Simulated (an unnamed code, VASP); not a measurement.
# Cross-check of InTe between VASP and the unnamed code, part 2 of 2

Aim: how closely do two programs agree when they are given the same cell, functional and k mesh? The cell is taken from a series of runs on this material, whose earlier steps may have relaxed, scaled, displaced or heated it; both programs get it as it stands.

VASP 6.6.1 and the unnamed code.

So far: Starting point; the unnamed code: zone-centre phonons, PBE; VASP: zone-centre phonons, PBE.

### Step 3. VASP: zone-centre phonons, PBE (continued)

Level of this step: PBE; plane waves and PAW (In_d, Te) (VASP).

Numbers of over 12 decimals in the logs are rounded to 6 here.

Parts of OUTCAR (step 3):

```text
ion  position               nearest neighbor table
   1  0.332  0.664  0.360-   2 2.83   3 2.89   3 2.90   3 2.90
   2  0.332  0.664  0.278-   1 2.83   4 2.89   4 2.90   4 2.90
   3  0.668  0.336  0.399-   1 2.89   1 2.90   1 2.90
   4  0.668  0.336  0.238-   2 2.89   2 2.90   2 2.90

  LATTYP: Found a base centered orthorhombic cell.
 ALAT       =     4.4709041289
 B/A-ratio  =     1.6980890270
 C/A-ratio  =     7.7165617972

 Subroutine GETGRP returns: Found  4 space group operations
 (whereof  2 operations were pure point group operations)

The static configuration has the point symmetry C_1h.
 The point group associated with its full space group is C_2v.

 Found     25 irreducible k-points:

   k-points           NKPTS =     25   k-points in BZ     NKDIM =     25   number of bands    NBANDS=     25

   dimension x,y,z NGX =    36 NGY =   32 NGZ =  252
   dimension x,y,z NGXF=    72 NGYF=   64 NGZF=  504

   ENCUT  =  500.0 eV  36.75 Ry    6.06 a.u.   8.15  8.03 62.90*2*pi/ulx,y,z

   NELECT =      38.0000    total number of electrons

 k-points in reciprocal lattice and weights: Automatic mesh
   0.00000000  0.00000000  0.00000000       0.012
   0.11111111  0.00000000  0.00000000       0.049
   0.22222222 -0.00000000  0.00000000       0.049
   0.33333333 -0.00000000  0.00000000       0.049
   0.44444444 -0.00000000  0.00000000       0.049
   0.00000000  0.11111111  0.00000000       0.025
   0.11111111  0.11111111  0.00000000       0.049
   0.22222222  0.11111111  0.00000000       0.049
   0.33333333  0.11111111  0.00000000       0.049
[...]
0.00000000  0.44444444  0.00000000       0.025
   0.11111111  0.44444444  0.00000000       0.025

 dipolmoment           0.000000      0.000000      0.000001 electrons x Angstroem

 average (electrostatic) potential at core
       1-103.8842       2-103.8842       3 -96.7283       4 -96.7283

  Total       -0.8193310     -0.2090340      0.0151301     -0.0000000      0.0000000      0.0000000
  in kB       -2.2419690     -0.5719884      0.0414011     -0.0000000      0.0000000      0.0000000
  external PRESSURE =      -0.9241854 kB  Pullay stress =       0.0000000 kB

  energy-cutoff  :      500.00
  volume of cell :      585.52
      direct lattice vectors                 reciprocal lattice vectors
     4.470904129  0.000000000  0.000000000     0.223668406  0.131717715  0.000000000
    -2.235452064  3.795996621  0.000000000     0.000000000  0.263435429  0.000000000
     0.000000000  0.000000000 34.500008000     0.000000000  0.000000000  0.028985501

 POSITION                                       TOTAL-FORCE (eV/Angst)
 -----------------------------------------------------------------------------------
      0.00000      2.52206     12.41288         0.000000      0.000081     -0.009752
      0.00000      2.52206      9.58712         0.000000      0.000081      0.009752
      2.23545      1.27394     13.77249        -0.000000     -0.000081      0.011916
      2.23545      1.27394      8.22751        -0.000000     -0.000081     -0.011916
 -----------------------------------------------------------------------------------
    total drift:                                0.000028      0.000493      0.000013

 Eigenvectors and eigenvalues of the dynamical matrix
 ----------------------------------------------------

   1 f  =    5.686259 THz    35.727817 2PiTHz  189.673173 cm-1    23.516466 meV
             X         Y         Z           dx          dy          dz
      0.000000  2.522058 12.412880     0.000000    0.010982    0.652842
      0.000000  2.522058  9.587120     0.000000    0.010982   -0.652842
      2.235452  1.273938 13.772493    -0.000000   -0.010412   -0.271234
      2.235452  1.273938  8.227507    -0.000000   -0.010412    0.271234

   2 f  =    4.200395 THz    26.391857 2PiTHz  140.110080 cm-1    17.371428 meV
             X         Y         Z           dx          dy          dz
      0.000000  2.522058 12.412880     0.000000    0.049121    0.169303
      0.000000  2.522058  9.587120    -0.000000   -0.049121    0.169303
      2.235452  1.273938 13.772493    -0.000000   -0.050482   -0.682917
      2.235452  1.273938  8.227507     0.000000    0.050482   -0.682917

   3 f  =    3.997735 THz    25.118509 2PiTHz  133.350084 cm-1    16.533296 meV
             X         Y         Z           dx          dy          dz
      0.000000  2.522058 12.412880    -0.000000   -0.512106    0.016802
      0.000000  2.522058  9.587120    -0.000000   -0.512106   -0.016802
      2.235452  1.273938 13.772493     0.000000    0.487303    0.000999
      2.235452  1.273938  8.227507     0.000000    0.487303   -0.000999

   4 f  =    3.974832 THz    24.974606 2PiTHz  132.586125 cm-1    16.438577 meV
             X         Y         Z           dx          dy          dz
      0.000000  2.522058 12.412880     0.512918   -0.000000    0.000000
      0.000000  2.522058  9.587120     0.512918   -0.000000   -0.000000
      2.235452  1.273938 13.772493    -0.486739    0.000000    0.000000
      2.235452  1.273938  8.227507    -0.486739    0.000000   -0.000000

   5 f  =    3.865269 THz    24.286200 2PiTHz  128.931487 cm-1    15.985460 meV
             X         Y         Z           dx          dy          dz
      0.000000  2.522058 12.412880    -0.000000   -0.501430    0.011778
      0.000000  2.522058  9.587120     0.000000    0.501430    0.011778
      2.235452  1.273938 13.772493     0.000000    0.493539   -0.069630
      2.235452  1.273938  8.227507    -0.000000   -0.493539   -0.069630

   6 f  =    3.832691 THz    24.081509 2PiTHz  127.844818 cm-1    15.850730 meV
             X         Y         Z           dx          dy          dz
      0.000000  2.522058 12.412880     0.504051   -0.000000    0.000000
      0.000000  2.522058  9.587120    -0.504051    0.000000    0.000000
      2.235452  1.273938 13.772493    -0.495916    0.000000   -0.000000
      2.235452  1.273938  8.227507     0.495916   -0.000000   -0.000000

   7 f  =    2.334249 THz    14.666519 2PiTHz   77.862163 cm-1     9.653674 meV
             X         Y         Z           dx          dy          dz
      0.000000  2.522058 12.412880    -0.000000    0.005087    0.271136
      0.000000  2.522058  9.587120    -0.000000    0.005087   -0.271136
      2.235452  1.273938 13.772493     0.000000   -0.005341    0.653017
      2.235452  1.273938  8.227507     0.000000   -0.005341   -0.653017

   8 f  =    0.936966 THz     5.887133 2PiTHz   31.253834 cm-1     3.874980 meV
             X         Y         Z           dx          dy          dz
      0.000000  2.522058 12.412880     0.495916    0.000000   -0.000000
      0.000000  2.522058  9.587120    -0.495916   -0.000000   -0.000000
      2.235452  1.273938 13.772493     0.504051    0.000000   -0.000000
      2.235452  1.273938  8.227507    -0.504051   -0.000000   -0.000000

   9 f  =    0.887771 THz     5.578029 2PiTHz   29.612847 cm-1     3.671523 meV
             X         Y         Z           dx          dy          dz
      0.000000  2.522058 12.412880    -0.000000    0.496133   -0.001073
      0.000000  2.522058  9.587120     0.000000   -0.496133   -0.001073
      2.235452  1.273938 13.772493    -0.000000    0.503833   -0.001824
      2.235452  1.273938  8.227507     0.000000   -0.503833   -0.001824

  10 f/i=    0.000752 THz     0.004722 2PiTHz    0.025071 cm-1     0.003108 meV
             X         Y         Z           dx          dy          dz
      0.000000  2.522058 12.412880     0.486739   -0.000000    0.000000
      0.000000  2.522058  9.587120     0.486739   -0.000000   -0.000000
      2.235452  1.273938 13.772493     0.512918   -0.000000    0.000000
      2.235452  1.273938  8.227507     0.512918   -0.000000   -0.000000

  11 f/i=    0.006354 THz     0.039922 2PiTHz    0.211940 cm-1     0.026277 meV
             X         Y         Z           dx          dy          dz
      0.000000  2.522058 12.412880    -0.000000   -0.487444   -0.000113
      0.000000  2.522058  9.587120    -0.000000   -0.487444    0.000113
      2.235452  1.273938 13.772493    -0.000000   -0.512249   -0.000346
      2.235452  1.273938  8.227507    -0.000000   -0.512249    0.000346

  12 f/i=    2.687117 THz    16.883654 2PiTHz   89.632573 cm-1    11.113018 meV
             X         Y         Z           dx          dy          dz
      0.000000  2.522058 12.412880     0.000000    0.002736   -0.686438
      0.000000  2.522058  9.587120    -0.000000   -0.002736   -0.686438
      2.235452  1.273938 13.772493    -0.000000   -0.004770   -0.169627
      2.235452  1.273938  8.227507     0.000000    0.004770   -0.169627

 ELASTIC MODULI CONTR FROM IONIC RELAXATION (kBar)
 Direction    XX          YY          ZZ          XY          YZ          ZX
 --------------------------------------------------------------------------------
 XX        -168.5131   -137.7428   -248.0124     -0.0000      0.0000      0.0000
 YY        -137.7428   -168.9109   -247.5577     -0.0000     -0.0000      0.0000
 ZZ        -248.0124   -247.5577   -459.2362     -0.0000      0.0000      0.0000
 XY          -0.0000     -0.0000     -0.0000    -11.4164     -0.0000      0.0000
 YZ           0.0000     -0.0000      0.0000     -0.0000    -36.8948     -0.0000
 ZX           0.0000      0.0000      0.0000      0.0000     -0.0000    -72.6372
 --------------------------------------------------------------------------------

 vacuum level on the upper side and lower side of the slab         2.338         2.338
```

The gap is read on the k-mesh alone, so it is an upper bound where the band edges lie off the mesh. Energies printed during the response cycles are not total energies of the cell.

### Step 4. Differences

Known differences besides the potentials themselves: fixed occupations in the unnamed code, narrow Gaussian smearing in VASP; the unnamed code cuts the interaction across the vacuum, VASP repeats the sheet with a dipole correction (LDIPOL); the data sets hold 58 valence electrons in the unnamed code (on its PAW soft_1 files) and 38 in VASP; the cutoff is 420 eV in the unnamed code and 500 eV in VASP. Total energies have different zeros and are not compared.

The two programs side by side:

| quantity | unnamed code | VASP | difference |
| --- | --- | --- | --- |
| frequency 1 of the sorted lists (cm⁻¹) | 0.0 | -89.6 | +89.6 |

That frequency is where the two lists differ most. Here are all the zone-centre modes by rising frequency (cm⁻¹; imaginary ones negative). Three are rigid translations and should lie at zero:

| program | modes |
| --- | --- |
| unnamed code | 0.0, 0.0, 0.0, 30.9, 31.4, 78.4, 127.7, 129.1, 132.4, 133.5, 149.3, 191.2 |
| VASP | -89.6, -0.2, 0.0, 29.6, 31.3, 77.9, 127.8, 128.9, 132.6, 133.4, 140.1, 189.7 |

Not compared: the zone-centre modes one by one (VASP has an acoustic mode far from zero). Where the cell holds vacuum, a pressure given here is an average over it and none of the material.

### Step 5. What came out

```
difference in frequency 1 of the sorted lists (zone-centre phonons, PBE) : 90 cm⁻¹
```

What this shows: The difference in frequency 1 of the sorted lists is 90 cm⁻¹ (zone-centre phonons, PBE). The data sets hold unlike numbers of valence electrons (58 in the unnamed code and 38 in VASP), so part of the differences may come from the potentials. What causes the difference of the zone-centre phonons, PBE pair stays open here. How closely two codes agree says nothing of how well the functional describes the real material.

### Going back: the dipole correction in a response run

The input of VASP's phonon run of InTe at PBE combines linear response (IBRION = 8) with the dipole correction (LDIPOL). VASP doesn't warn of that, but in this version the combination can spoil the modes that move atoms along the normal. The modes show it: a free slab can be moved in any direction at no cost, so three of them must be zero, yet only two lie within 10 cm⁻¹ of zero.

The rerun leaves the dipole correction out. Changes to INCAR:

```diff
-LDIPOL = .TRUE.
-IDIPOL = 3
-DIPOL = 0.5 0.5 0.319
-LVHAR = .TRUE.
-KPAR = 2
+KPAR = 8
```

KPAR shares the k points among the ranks. Before and after:

| run | LDIPOL |
| --- | --- |
| first run | on |
| rerun | off |
| finite displacements | on |

The modes in cm⁻¹, with imaginary ones negative and each column sorted, so that a row need not be the same vibration throughout:

| no. | first run | rerun | finite displacements | unnamed code, unchanged |
| --- | --- | --- | --- | --- |
| 1 | -89.6 | -0.3 | -0.1 | 0.0 |
| 2 | -0.2 | -0.1 | -0.1 | 0.0 |
| 3 | 0.0 | 0.0 | 0.0 | 0.0 |
| 4 | 29.6 | 29.8 | 30.3 | 30.9 |
| 5 | 31.3 | 31.3 | 31.4 | 31.4 |
| 6 | 77.9 | 78.5 | 78.4 | 78.4 |
| 7 | 127.8 | 127.8 | 127.9 | 127.7 |
| 8 | 128.9 | 129.0 | 129.1 | 129.1 |
| 9 | 132.6 | 132.6 | 132.6 | 132.4 |
| 10 | 133.4 | 133.4 | 133.5 | 133.5 |
| 11 | 140.1 | 149.4 | 149.5 | 149.3 |
| 12 | 189.7 | 191.4 | 191.4 | 191.2 |

Finite displacements (IBRION = 6) are an independent check, and do work with the dipole correction. Row by row, the rerun and that check differ by at most 0.5 cm⁻¹. The first run was on 2 MPI ranks of Intel Xeon Platinum 8375C at 2.90GHz (Ice Lake), shared host. The new runs used another build of VASP 6.6.1, on 8 MPI ranks of AMD EPYC (Zen 5) in a virtual machine, shared host.

Row by row, the first run and the rerun differ most at no. 1 (-89.6 against -0.3 cm⁻¹) and no. 11 (140.1 against 149.4 cm⁻¹). Row by row, the rerun and the unnamed code differ by at most 1.2 cm⁻¹. These values supersede the first ones. Other numbers and conclusions above still rest on the first settings, and may be off too.

[Lines on the potential files, build, host, timing and source positions are cut from VASP's logs without a mark.]

[Logs are printed without paths, hosts, clocks, repeated set-up lines and the standing remarks that a program may print on its own settings, such as how far it seeks lower states.]

[Hosts, paths, dates, database ids (printed as entryN), source tags and the programs' standing remarks are cut or masked in the printed files.]

[VASP runs that did not converge can be left out without a line of their own.]
